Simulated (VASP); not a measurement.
Runs of VASP 6.6.1 on Be2Al5. It takes space group P4/mmm (No. 123, tetragonal). Conventional cell: a = 6.411 Å, b = 6.411 Å, c = 2.688 Å, α = 90.00°, β = 90.00°, γ = 90.00°. Around Be (site symmetry mmm) lie 8 Al at 2.66 Å and 2 Be at 2.69 Å. Al (site symmetry m2m) is surrounded by 5 Al at 2.64 to 2.69 Å and 4 Be at 2.66 Å. Al (site symmetry 4/mmm) has 6 Al at 2.64 to 2.69 Å as nearest neighbours. The cell comes from a database or a generator and needn't be the stable form of this composition.

```tsv
level	potentials or basis	pressure (GPa)	V0 (Å³/atom)	largest force (eV/Å)
PBEsol	VASP PAW PBE potentials, release 64 (Be, Al)	0.0	15.55	0.01
PW91	VASP PAW PBE potentials, release 64 (Be, Al)	0.0	15.89	0.01
vdW-DF-cx	VASP PAW PBE potentials, release 64 (Be, Al)	0.0	15.83	0.02
rev-vdW-DF2	VASP PAW PBE potentials, release 64 (Be, Al)	0.0	(a)	0.01
optB88-vdW	VASP PAW PBE potentials, release 64 (Be, Al)	0.0	16.07	0.02
BLYP	VASP PAW PBE potentials, release 64 (Be, Al)	0.0	(b)	-
LDA	VASP PAW LDA potentials, release 64 (Be, Al)	0.0	15.17	-
RPBE	VASP PAW PBE potentials, release 64 (Be, Al)	0.1	16.07	-
```

Alike in all rows: task relaxation of cell and atoms; no spin polarisation; cell relaxed; k mesh 3 × 3 × 7; cutoff (eV) 600; smearing fermi-dirac 0.05 eV.

Problem. Fill in the values left out.

Solution. (a) 15.82; (b) 16.75.

Caveats: the PAW data sets were made with another functional, which shifts forces and pressure a little (some runs).

Timing: 8 timed runs behind this (inputs of 7 atoms) took 34 s to 5.1 min of wall time each (median 72 s), on one MPI rank of Intel Xeon 6975P-C (Granite Rapids). For example: LDA cell relaxation, 34 s; RPBE cell relaxation, 39 s; PW91 cell relaxation, 57 s; BLYP cell relaxation, 88 s; rev-vdW-DF2 cell relaxation, 5 min; vdW-DF-cx cell relaxation, 5.1 min. Each time covers all that its run computed. The hosts were shared with other jobs, which can slow a run.

Refining the calculation:

The output of the VASP runs behind these results holds a warning:

```
Your highest band is occupied at some k-points! Unless you are
performing a calculation for an insulator or semiconductor, without
unoccupied bands, you have included TOO FEW BANDS!! Please increase
the parameter NBANDS in file INCAR to ensure that the highest band
is unoccupied at all k-points. It is always recommended to include
a few unoccupied bands to accelerate the convergence of
molecular-dynamics runs (even for insulators or semiconductors),
since the presence of unoccupied bands improves wavefunction
prediction and helps to suppress 'band-crossings'.
```

With so few bands the highest one wasn't always empty. A run without an empty band can't tell whether further states should be occupied, and if they should, its results are off.

Each run in the table below was done again with the change shown and all else as before. The warning no longer appears.

| run | change | quantity | first run | second run |
| --- | --- | --- | --- | --- |
| Be2Al5, vdW-DF-cx, 3×3×7 mesh | NBANDS default → 19 | relaxed volume per atom (Å³) | 15.83 | 15.83 |
| Be2Al5, BLYP, 3×3×7 mesh | NBANDS default → 19 | relaxed volume per atom (Å³) | 16.75 | 16.75 |
| Be2Al5, rev-vdW-DF2, 3×3×7 mesh | NBANDS default → 19 | relaxed volume per atom (Å³) | 15.82 | 15.82 |
| Be2Al5, PBEsol, 3×3×7 mesh | NBANDS default → 19 | relaxed volume per atom (Å³) | 15.55 | 15.55 |
| Be2Al5, PW91, 3×3×7 mesh | NBANDS default → 19 | relaxed volume per atom (Å³) | 15.89 | 15.89 |
| Be2Al5, optB88-vdW, 3×3×7 mesh | NBANDS default → 19 | relaxed volume per atom (Å³) | 16.07 | 16.07 |
| Be2Al5, RPBE, 3×3×7 mesh | NBANDS default → 19 | relaxed volume per atom (Å³) | 16.07 | 16.07 |
| Be2Al5, LDA, 3×3×7 mesh | NBANDS default → 19 | relaxed volume per atom (Å³) | 15.17 | 15.17 |

The values in the table hardly move, which could only be known by checking.

All runs used VASP 6.6.1, the later ones in a build with local bug fixes. The second runs took 46 s to 27 min each on one core of an Intel Xeon, on a shared host.

Launch command of the runs: `mpirun -np 1 vasp_std > vasp.out`
